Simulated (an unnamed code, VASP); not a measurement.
# Ir in two plane-wave programs, part 2 of 2

One calculation is typed for both programs; each brings its own data sets. How far apart do they land? The cell is taken from a series of runs on this material, whose earlier steps may have relaxed, scaled, displaced or heated it; both programs get it as it stands.

VASP 6.6.1 and the unnamed code.

So far: Starting point; VASP: zone-centre phonons, PBEsol.

### 2. VASP: zone-centre phonons, PBEsol (continued)

Level of this step: PBEsol; plane waves and PAW (Ir) (VASP).

Numbers of over 12 decimals in the logs are rounded to 6 here.

Parts of OUTCAR (step 2):

```text
ion  position               nearest neighbor table
   1  0.000  0.000  0.167-   2 2.63   2 2.63   2 2.63   2 2.63
   2  0.500  0.500  0.214-   1 2.63   1 2.63   1 2.63   1 2.63   3 2.72   3 2.72   3 2.72   3 2.72

  LATTYP: Found a simple tetragonal cell.
 ALAT       =     2.6761956308
 C/A-ratio  =    14.6327227314

 Subroutine GETGRP returns: Found 16 space group operations
 (whereof  8 operations were pure point group operations)

The static configuration has the point symmetry C_4v.
 The point group associated with its full space group is D_4h.

 Found     45 irreducible k-points:

   k-points           NKPTS =     45   k-points in BZ     NKDIM =     45   number of bands    NBANDS=     28

   dimension x,y,z NGX =    20 NGY =   20 NGZ =  288
   dimension x,y,z NGXF=    40 NGYF=   40 NGZF=  576

   ENCUT  =  500.0 eV  36.75 Ry    6.06 a.u.   4.88  4.88 71.40*2*pi/ulx,y,z

   NELECT =      45.0000    total number of electrons

 k-points in reciprocal lattice and weights: Automatic mesh
   0.00000000  0.00000000  0.00000000       0.004
   0.06250000  0.00000000  0.00000000       0.016
   0.12500000  0.00000000  0.00000000       0.016
   0.18750000  0.00000000  0.00000000       0.016
   0.25000000  0.00000000  0.00000000       0.016
   0.31250000  0.00000000  0.00000000       0.016
   0.37500000  0.00000000  0.00000000       0.016
   0.43750000  0.00000000  0.00000000       0.016
   0.50000000  0.00000000  0.00000000       0.008
[...]
0.50000000  0.43750000  0.00000000       0.016
   0.50000000  0.50000000  0.00000000       0.004

 dipolmoment           0.000000      0.000000     -0.000001 electrons x Angstroem

[... 17 lines left out ...]
      0.000000  1.892356  8.387358    -0.000000   -0.000000    0.533235
      0.000000  0.000000 10.340000    -0.000000    0.000000   -0.455209
      0.000000  1.892356 12.292642     0.000000   -0.000000    0.533235
      0.000000  0.000000 14.122921    -0.000000    0.000000   -0.334742

   3 f  =    4.977161 THz    31.272422 2PiTHz  166.020204 cm-1    20.583873 meV
             X         Y         Z           dx          dy          dz
      0.000000  0.000000  6.557079     0.000000    0.000000    0.476732
      0.000000  1.892356  8.387358    -0.000000   -0.000000   -0.015823
      0.000000  0.000000 10.340000    -0.000000    0.000000   -0.738209
      0.000000  1.892356 12.292642     0.000000   -0.000000   -0.015823
      0.000000  0.000000 14.122921    -0.000000    0.000000    0.476732

   4 f  =    4.525040 THz    28.431663 2PiTHz  150.939080 cm-1    18.714052 meV
             X         Y         Z           dx          dy          dz
      0.000000  0.000000  6.557079    -0.310203   -0.168106    0.000000
      0.000000  1.892356  8.387358     0.481363    0.260862    0.000000
      0.000000  0.000000 10.340000    -0.342222   -0.185458    0.000000
      0.000000  1.892356 12.292642     0.481363    0.260862    0.000000
      0.000000  0.000000 14.122921    -0.310203   -0.168106    0.000000

   5 f  =    4.525040 THz    28.431663 2PiTHz  150.939080 cm-1    18.714052 meV
             X         Y         Z           dx          dy          dz
      0.000000  0.000000  6.557079    -0.168106    0.310203   -0.000000
      0.000000  1.892356  8.387358     0.260862   -0.481363   -0.000000
      0.000000  0.000000 10.340000    -0.185458    0.342222    0.000000
      0.000000  1.892356 12.292642     0.260862   -0.481363   -0.000000
      0.000000  0.000000 14.122921    -0.168106    0.310203   -0.000000

   6 f  =    4.488052 THz    28.199261 2PiTHz  149.705292 cm-1    18.561082 meV
             X         Y         Z           dx          dy          dz
      0.000000  0.000000  6.557079     0.384273    0.174289    0.000000
      0.000000  1.892356  8.387358    -0.516747   -0.234373    0.000000
      0.000000  0.000000 10.340000     0.000000    0.000000    0.000000
      0.000000  1.892356 12.292642     0.516747    0.234373   -0.000000
      0.000000  0.000000 14.122921    -0.384273   -0.174289    0.000000

   7 f  =    4.488052 THz    28.199261 2PiTHz  149.705292 cm-1    18.561082 meV
             X         Y         Z           dx          dy          dz
      0.000000  0.000000  6.557079    -0.174289    0.384273    0.000000
      0.000000  1.892356  8.387358     0.234373   -0.516747    0.000000
      0.000000  0.000000 10.340000    -0.000000    0.000000   -0.000000
      0.000000  1.892356 12.292642    -0.234373    0.516747    0.000000
      0.000000  0.000000 14.122921     0.174289   -0.384273    0.000000

   8 f  =    3.260555 THz    20.486674 2PiTHz  108.760424 cm-1    13.484568 meV
             X         Y         Z           dx          dy          dz
      0.000000  0.000000  6.557079    -0.043711   -0.416762    0.000000
      0.000000  1.892356  8.387358     0.001686    0.016077    0.000000
      0.000000  0.000000 10.340000     0.083985    0.800763    0.000000
      0.000000  1.892356 12.292642     0.001686    0.016077   -0.000000
      0.000000  0.000000 14.122921    -0.043711   -0.416762    0.000000

   9 f  =    3.260555 THz    20.486674 2PiTHz  108.760424 cm-1    13.484568 meV
             X         Y         Z           dx          dy          dz
      0.000000  0.000000  6.557079     0.416762   -0.043711   -0.000000
      0.000000  1.892356  8.387358    -0.016077    0.001686   -0.000000
      0.000000  0.000000 10.340000    -0.800763    0.083985    0.000000
      0.000000  1.892356 12.292642    -0.016077    0.001686   -0.000000
      0.000000  0.000000 14.122921     0.416762   -0.043711    0.000000

  10 f  =    2.737783 THz    17.201996 2PiTHz   91.322601 cm-1    11.322554 meV
             X         Y         Z           dx          dy          dz
      0.000000  0.000000  6.557079     0.000000    0.000000    0.587630
      0.000000  1.892356  8.387358     0.000000    0.000000    0.393307
      0.000000  0.000000 10.340000    -0.000000   -0.000000    0.000000
      0.000000  1.892356 12.292642    -0.000000   -0.000000   -0.393307
      0.000000  0.000000 14.122921    -0.000000   -0.000000   -0.587630

  11 f  =    1.763018 THz    11.077370 2PiTHz   58.807959 cm-1     7.291254 meV
             X         Y         Z           dx          dy          dz
      0.000000  0.000000  6.557079     0.554093   -0.122226   -0.000000
      0.000000  1.892356  8.387358     0.412045   -0.090892   -0.000000
      0.000000  0.000000 10.340000    -0.000000    0.000000   -0.000000
      0.000000  1.892356 12.292642    -0.412045    0.090892   -0.000000
      0.000000  0.000000 14.122921    -0.554093    0.122226    0.000000

  12 f  =    1.763018 THz    11.077370 2PiTHz   58.807959 cm-1     7.291254 meV
             X         Y         Z           dx          dy          dz
      0.000000  0.000000  6.557079     0.122226    0.554093    0.000000
      0.000000  1.892356  8.387358     0.090892    0.412045    0.000000
      0.000000  0.000000 10.340000     0.000000    0.000000    0.000000
      0.000000  1.892356 12.292642    -0.090892   -0.412045    0.000000
      0.000000  0.000000 14.122921    -0.122226   -0.554093    0.000000

  13 f/i=    0.000919 THz     0.005777 2PiTHz    0.030671 cm-1     0.003803 meV
             X         Y         Z           dx          dy          dz
      0.000000  0.000000  6.557079     0.430573   -0.120501    0.000000
      0.000000  1.892356  8.387358     0.430644   -0.120521    0.000000
      0.000000  0.000000 10.340000     0.430897   -0.120592    0.000000
      0.000000  1.892356 12.292642     0.430644   -0.120521    0.000000
      0.000000  0.000000 14.122921     0.430573   -0.120501    0.000000

  14 f/i=    0.000919 THz     0.005777 2PiTHz    0.030671 cm-1     0.003803 meV
             X         Y         Z           dx          dy          dz
      0.000000  0.000000  6.557079    -0.120501   -0.430573    0.000000
      0.000000  1.892356  8.387358    -0.120521   -0.430644    0.000000
      0.000000  0.000000 10.340000    -0.120592   -0.430897    0.000000
      0.000000  1.892356 12.292642    -0.120521   -0.430644    0.000000
      0.000000  0.000000 14.122921    -0.120501   -0.430573    0.000000

  15 f/i=    0.438834 THz     2.757277 2PiTHz   14.637938 cm-1     1.814872 meV
             X         Y         Z           dx          dy          dz
      0.000000  0.000000  6.557079    -0.000000   -0.000000   -0.400842
      0.000000  1.892356  8.387358    -0.000000   -0.000000   -0.464122
      0.000000  0.000000 10.340000    -0.000000   -0.000000   -0.497827
      0.000000  1.892356 12.292642    -0.000000   -0.000000   -0.464122
      0.000000  0.000000 14.122921    -0.000000   -0.000000   -0.400842

 ELASTIC MODULI CONTR FROM IONIC RELAXATION (kBar)
 Direction    XX          YY          ZZ          XY          YZ          ZX
 --------------------------------------------------------------------------------
 XX        -236.2674   -236.2674   -503.1326      0.0000     -0.0000      0.0000
 YY        -236.2674   -236.2674   -503.1326      0.0000     -0.0000      0.0000
 ZZ        -503.1326   -503.1326  -1152.5793      0.0000     -0.0000      0.0000
 XY           0.0000      0.0000      0.0000      0.0000      0.0000      0.0000
 YZ          -0.0000     -0.0000     -0.0000      0.0000   -427.3309      0.0000
 ZX           0.0000      0.0000      0.0000      0.0000      0.0000   -556.7857
 --------------------------------------------------------------------------------

 vacuum level on the upper side and lower side of the slab         4.008         4.008
```

This run has no spin polarisation. Its electron count is odd, so without a moment it is a metal by construction. Energies printed during the response cycles are not total energies of the cell. The PAW data sets were made with PBE, which is usual practice but a small mismatch for other functionals.

### 3. The unnamed code: zone-centre phonons, PBEsol

The unnamed code runs on its PAW soft_1 files.

The same cell, functional, mesh and smearing now go to the unnamed code, which takes its cutoff from its data sets.

input.yaml

```yaml
crystal:
  lattice:
    - [1.8923560783, 1.8923560783, 0.0]
    - [-1.8923560783, 1.8923560783, 0.0]
    - [0.0, 0.0, 39.16002864]
  atoms:
    - { symbol: Ir, position: [0.0, 0.0, 0.1674431579] }
    - { symbol: Ir, position: [0.5, 0.5, 0.2141816104] }
    - { symbol: Ir, position: [0.0, 0.0, 0.2640447507] }
    - { symbol: Ir, position: [0.5, 0.5, 0.313907891] }
    - { symbol: Ir, position: [0.0, 0.0, 0.3606463435] }
  periodic: [true, true, false]
kpoints:
  mp_grid: { grid: [16, 16, 1] }
hamiltonian:
  xc: pbesol
  pseudopotentials: { kind: paw, paw: { folder: soft_1 }, xc_functional: pbe }
scf:
  occupations: { method: methfessel_paxton, width: 0.2 }
output:
  eigenvalues: true
phonons:
  method: dfpt
```

Command:

```console
dft run input.yaml --threads 8 --pin off --max-ram 16384MiB --backend cpu --events-out ev --progress --plain --runs-dir out
```

What it wrote:

```text
Warning: crystal.symmetry: narrowed to the stabiliser of the run's FFT grids — unitary ops 16 → 8. A phonons.method: dfpt run fills in the rows of the dynamical matrix that it does not solve by its symmetry operations, which is exact only for operations that map its FFT grids onto themselves: filled in by any other, the frequencies could depend on the order in which like atoms are typed, or, by more than the grids' own error, on where the crystal sits among the grids' points. Excluded: 8 operations. The run can therefore solve more perturbations, solve them on more k-points, or both, and cost more. [rest of the remark cut]
Engine: dft, aarch64-unknown-linux-gnu
Pseudopotentials: kind: paw
Pseudopotential: Ir, paw, valence charge 17, recommended cutoff 420 eV (normal), soft_1/Ir.paw
Functional definition: PBEsol
  exchange = pbesol_x
  correlation = pbesol_c
Crystal: 5 atoms, lattice volume = 280.465 Å³
Basis set: ecut = 420 eV, 5471 PW (Γ), exchange–correlation on 36×36×540 points (8 copies of the dense FFT grid, shifted against one another)
Bands: 51, of which v1, the nominal top of the filled ones, is band 43 counted from 1 (42 counted from 0)
Symmetry: 16 space group operations
k-points: 73 of 256 (irreducible under 2 space group operations, time reversal used)
Non-local potential: Ir, projectors of the file, l = 0: 3, l = 1: 2, l = 2: 2, l = 3: 1
PAW form: soft (Blöchl's): semilocal exchange-correlation on the pseudo side does not see the compensation charge
PAW frozen core: Ir, regenerated for the run's functional, and the local potential with it (the file was generated under x = pbe(κ = 0.804, μ = 0.219515), c = pbe(β = 0.066725))
PAW one-centre angular grid: Ir, 590 points (default); XC on 64 Gauss nodes
Initial density: superposition of atomic densities (neutral atoms: chi_scale 0, normalization atom)
Initial wavefunctions: pseudopotential atomic-orbital guess
Functional: x = pbesol(κ = 0.804, μ = 0.123457), c = pbesol(β = 0.046)
iter 1 solved again at ethr=2.95e-3 eV; its pass at ethr=3.10e-3 eV (dr2=2.51e0 eV) is discarded
SCF iter   1: F=—  HF=-58999.968210 eV  |F-HF|=—  |Δ(HF+E_count)|=         —  Δρ=2.71e-2  dr2=2.51e0  ethr=2.95e-3  ⟨swp⟩=1.4  Hψ=32787  notcnv=0
preconditioner: auto → LDOS  [metal: Δε(μ)=0.006 eV  Ē_g=6.658 eV  σ=0.200 eV  W_gap=0.03  n_scr=26 (ndim 8)  ℏωp=14.9 eV  f_vac=0.706  D(μ)=4.32/eV (n_scr^D=20)  β→1.0]
SCF iter   2: F=—  HF=-59000.098437 eV  |F-HF|=—  |Δ(HF+E_count)|=   1.30e-1  S|Δr|=    0.00e0  Δρ=2.48e-2  dr2=3.20e0  ethr=2.95e-3  ⟨swp⟩=5.4  Hψ=10498  notcnv=0  defer=1
SCF iter   3: F=—  HF=-58999.211369 eV  |F-HF|=—  |Δ(HF+E_count)|=   8.87e-1  S|Δr|=    0.00e0  Δρ=3.52e-3  dr2=4.29e-2  ethr=2.95e-3  ⟨swp⟩=3.3  Hψ=8838  notcnv=0  defer=64
SCF iter   4: F=—  HF=-58999.232725 eV  |F-HF|=—  |Δ(HF+E_count)|=   2.14e-2  S|Δr|=    0.00e0  Δρ=2.09e-3  dr2=1.10e-2  ethr=5.05e-5  ⟨swp⟩=4.3  Hψ=10338  notcnv=0  defer=64
SCF iter   5: F=—  HF=-58999.229546 eV  |F-HF|=—  |Δ(HF+E_count)|=   3.18e-3  S|Δr|=    0.00e0  Δρ=5.35e-4  dr2=8.08e-4  ethr=1.29e-5  ⟨swp⟩=3.4  Hψ=8850  notcnv=0  defer=64
SCF iter   6: F=—  HF=-58999.229785 eV  |F-HF|=—  |Δ(HF+E_count)|=   2.39e-4  S|Δr|=    0.00e0  Δρ=4.28e-4  dr2=5.34e-4  ethr=9.50e-7  ⟨swp⟩=3.6  Hψ=9341  notcnv=0  defer=64
SCF iter   7: F=—  HF=-58999.229634 eV  |F-HF|=—  |Δ(HF+E_count)|=   1.51e-4  S|Δr|=    0.00e0  Δρ=2.13e-4  dr2=1.09e-4  ethr=6.28e-7  ⟨swp⟩=3.4  Hψ=7417  notcnv=0  defer=64
SCF iter   8: F=—  HF=-58999.229609 eV  |F-HF|=—  |Δ(HF+E_count)|=   2.50e-5  S|Δr|=    0.00e0  Δρ=2.07e-5  dr2=4.51e-6  ethr=1.28e-7  ⟨swp⟩=3.2  Hψ=8399  notcnv=0  defer=64
SCF iter   9: F=—  HF=-58999.229745 eV  |F-HF|=—  |Δ(HF+E_count)|=   1.35e-4  S|Δr|=    0.00e0  Δρ=6.17e-6  dr2=1.30e-7  ethr=5.30e-9  ⟨swp⟩=4.1  Hψ=8816  notcnv=0  defer=64
SCF iter  10: F=—  HF=-58999.229745 eV  |F-HF|=—  |Δ(HF+E_count)|=   1.05e-7  S|Δr|=    0.00e0  Δρ=2.85e-6  dr2=2.51e-8  ethr=1.53e-10  ⟨swp⟩=3.9  Hψ=9578  notcnv=0  defer=64
SCF iter  11: F=—  HF=-58999.229745 eV  |F-HF|=—  |Δ(HF+E_count)|=   1.96e-8  S|Δr|=    0.00e0  Δρ=5.47e-7  dr2=9.13e-10  ethr=2.95e-11  ⟨swp⟩=3.9  Hψ=9467  notcnv=0  defer=64
SCF iter  12: F=—  HF=-58999.229745 eV  |F-HF|=—  |Δ(HF+E_count)|=   6.41e-9  S|Δr|=    0.00e0  Δρ=1.59e-7  dr2=5.75e-11  ethr=1.07e-12  ⟨swp⟩=4.2  Hψ=9644  notcnv=0  defer=64
SCF iter  13: F=-58999.229745 eV  HF=-58999.229745 eV  |F-HF|=1.31e-10  |Δ(HF+E_count)|=   1.41e-9  S|Δr|=    0.00e0  Δρ=4.21e-8  dr2=6.62e-12  ethr=1.00e-12  ⟨swp⟩=23.7  Hψ=32671  notcnv=0
SCF 1 converged in 13 iterations: F = -58999.229745 eV  dr2 = 6.62e-12
  greatest PAW one-centre occupation: 1.000 electrons in one spin orbital (limit 2), on the Ir atom at site 3 (counted from 0), in its partial waves of l = 0
DFPT response loops at Γ: preconditioner auto → none (partly filled bands, converged f_vac=0.708); β = 0.50; Broyden in place of MSR1
SCF converged after 13 iterations
Stability not checked: this state was not tested for a lower state beside it, because cold or Methfessel-Paxton smearing, or corrected tetrahedra, fill the levels in a way that the test cannot read (fill_not_monotonic; see scf.lower_state_search)
Free energy (F): -58999.229745 eV
Harris-Foulkes:  -58999.229745 eV  (|F-HF|=1.31e-10)
Internal energy: -58999.234625 eV  (E = F + TS)
E sigma→0 (E₀):  -58999.230965 eV
Entropy (-TS):   0.004880 eV (0.976 meV/atom)
Fermi energy:    -5.685705 eV
Step filling:    the computed levels leave a gap of 0.0000 eV = 0.0 smearing widths at the electron count; against every level under it full and every level over it empty, smearing changes F+E_penalty+E_count by -0.392 meV and its σ→0 estimate by -1.612 meV
--- Per-component energies (eV) ---
  E_band       = -3074.487243
  E_kinetic    = 2701.264218
  E_local      = -612399.639210  (includes V_loc(G=0)·N_el)
  E_nonlocal   = 967.212768
  E_hartree    = 304175.932757
  E_xc         = -1143.600126
  E_vxc        = -1279.737702  (∫ρ·V_xc dr)
  E_paw        = -45650.569509  (= ΣΔE_a)
  E_vpaw       = -1415.454800  (= ΣTr[D̂ρ^β])
  E_aug_tail   = 0.001742  (compensation charges beyond the density's cutoff)
  E_ewald      = 292348.835993
  E_core_change = 1.326741  (= ΣΔE_core)
  E_smearing   = 0.004880  (= −TS)
  E_closure    = -0.000000  (closes the sum)
  Σ components = -58999.229745   (vs F -58999.229745, Δ=0.00e0)
--- Band table (eV; the first three rows and the last of 73) ---
  k-point 0: bands = [... 39 lower, -7.0017, -6.6309, -6.3134, -5.4500, -5.3548, -5.3548, -5.2218, -4.7455, ... 4 higher]
  k-point 1: bands = [... 39 lower, -6.7165, -6.6169, -6.2206, -6.1196, -5.8159, -5.2729, -5.0615, -4.8992, ... 4 higher]
  k-point 2: bands = [... 39 lower, -6.9793, -6.6702, -6.6058, -6.2003, -6.1551, -5.5560, -5.1194, -5.0924, ... 4 higher]
  k-point 72: bands = [... 39 lower, -4.9507, -4.1170, -4.1149, -3.8762, -3.3462, -3.3462, -2.4792, -2.4792, ... 4 higher]
--- Phonons (Γ-DFPT): 10 representative perturbations + reference, on 73 of 256 k-points (Σ response iterations 59) ---
  ASR residual: 6.848e-4 → 0.000e0 eV/Å²; symmetrization residual: 3.832e-4 eV/Å²
  The last average, over the group as it would stand without the narrowing to the FFT grids, took up to 2.718e-4 eV/Å² of the zone centre's force constants
  ASR residual per site (eV/Å²): 2.13e-4 6.85e-4 4.78e-4 1.48e-4 4.18e-5
  Γ frequencies (cm⁻¹): 0.00 0.00 0.00 58.57 58.57 90.70 108.24 108.24 148.81 148.81 150.04 150.04 164.08 196.33 205.68
  non-analytic LO–TO correction: not included (Born effective charges unavailable; polar crystals: no LO–TO splitting at Γ)
```

Elapsed: 5 min, on 8 threads of Arm Neoverse V1, shared host; peak memory 3.1 GiB.

### 4. Differences

Known differences besides the potentials themselves: the unnamed code cuts the interaction across the vacuum, VASP repeats the sheet with a dipole correction (LDIPOL); the data sets hold 85 valence electrons in the unnamed code (on its PAW soft_1 files) and 45 in VASP; the cutoff is 420 eV in the unnamed code and 500 eV in VASP; the unnamed code makes its cores anew for this functional, VASP keeps those of its PBE data sets. Total energies have different zeros and are not compared.

Both answers:

| quantity | unnamed code | VASP | difference |
| --- | --- | --- | --- |
| optical mode 1 to 2 (cm⁻¹) | 58.6 | 58.8 | -0.40 % |
| optical mode 3 (cm⁻¹) | 90.7 | 91.3 | -0.68 % |
| optical mode 4 to 5 (cm⁻¹) | 108.2 | 108.8 | -0.48 % |
| optical mode 6 to 7 (cm⁻¹) | 148.8 | 149.7 | -0.60 % |
| optical mode 8 to 9 (cm⁻¹) | 150.0 | 150.9 | -0.60 % |
| optical mode 10 (cm⁻¹) | 164.1 | 166.0 | -1.17 % |
| optical mode 11 (cm⁻¹) | 196.3 | 199.0 | -1.33 % |
| optical mode 12 (cm⁻¹) | 205.7 | 207.9 | -1.06 % |

Modes are paired by rising frequency, not by their patterns, so a pair may set unlike modes beside each other; they are those without the splitting of longitudinal modes. Where the cell holds vacuum, a pressure given here is an average over it and none of the material.

### 5. Summary of results

* r.m.s. difference of the optical zone-centre modes, each program's sorted by frequency (zone-centre phonons, PBEsol): 1.3 cm⁻¹
* difference in optical mode 11 (zone-centre phonons, PBEsol): -1.3 %

The r.m.s. difference of the optical zone-centre modes, each program's sorted by frequency is 1.3 cm⁻¹ (zone-centre phonons, PBEsol). The data sets hold unlike numbers of valence electrons (85 in the unnamed code and 45 in VASP), so part of the differences may come from the potentials. Among the rows given in per cent, the largest difference of the zone-centre phonons, PBEsol pair is in optical mode 11, -1.3 %. What causes the difference of the zone-centre phonons, PBEsol pair stays open here. How closely two codes agree says nothing of how well the functional describes the real material.

### Correction: the dipole correction in a response run

The input of VASP's phonon run of Ir at PBEsol combines linear response (IBRION = 8) with the dipole correction (LDIPOL). VASP doesn't warn of that, but in this version the combination can spoil the modes that move atoms along the normal. The modes show it: a free slab can be moved in any direction at no cost, so three of them must be zero, yet only two lie within 10 cm⁻¹ of zero.

The rerun leaves the dipole correction out. Changes to INCAR:

```diff
-LDIPOL = .TRUE.
-IDIPOL = 3
-DIPOL = 0.5 0.5 0.264
-LVHAR = .TRUE.
-KPAR = 2
+KPAR = 16
```

KPAR shares the k points among the ranks. Before and after:

| run | LDIPOL |
| --- | --- |
| first run | on |
| rerun | off |
| finite displacements | on |

The modes in cm⁻¹, with imaginary ones negative and each column sorted, so that a row need not be the same vibration throughout:

| no. | first run | rerun | finite displacements | unnamed code, unchanged |
| --- | --- | --- | --- | --- |
| 1 | -14.6 | -0.1 | 0.0 | 0.0 |
| 2 | 0.0 | 0.0 | 0.0 | 0.0 |
| 3 | 0.0 | 0.0 | 0.0 | 0.0 |
| 4 | 58.8 | 58.8 | 58.8 | 58.6 |
| 5 | 58.8 | 58.8 | 58.8 | 58.6 |
| 6 | 91.3 | 91.4 | 91.3 | 90.7 |
| 7 | 108.8 | 108.8 | 108.7 | 108.2 |
| 8 | 108.8 | 108.8 | 108.7 | 108.2 |
| 9 | 149.7 | 149.7 | 149.5 | 148.8 |
| 10 | 149.7 | 149.7 | 149.5 | 148.8 |
| 11 | 150.9 | 150.9 | 150.9 | 150.0 |
| 12 | 150.9 | 150.9 | 150.9 | 150.0 |
| 13 | 166.0 | 165.4 | 165.5 | 164.1 |
| 14 | 199.0 | 198.9 | 198.8 | 196.3 |
| 15 | 207.9 | 207.9 | 207.9 | 205.7 |

Finite displacements (IBRION = 6) are an independent check, and do work with the dipole correction. Row by row, the rerun and that check differ by at most 0.2 cm⁻¹. The first run was on 2 MPI ranks of AMD EPYC 7571, shared host. The new runs used another build of VASP 6.6.1, on 16 MPI ranks of AMD EPYC (Zen 3) in a virtual machine, shared host.

Row by row, the first run and the rerun differ most at no. 1 (-14.6 against -0.1 cm⁻¹). Row by row, the rerun and the unnamed code differ by at most 2.6 cm⁻¹. These values supersede the first ones. Other numbers and conclusions above still rest on the first settings, and may be off too.

[Lines on the potential files, build, host, timing and source positions are cut from VASP's logs without a mark.]

[Logs are printed without paths, hosts, clocks, repeated set-up lines and the standing remarks that a program may print on its own settings, such as how far it seeks lower states.]

[Hosts, paths, dates, database ids (printed as entryN), source tags and the programs' standing remarks are cut or masked in the printed files.]

[VASP runs that did not converge can be left out without a line of their own.]
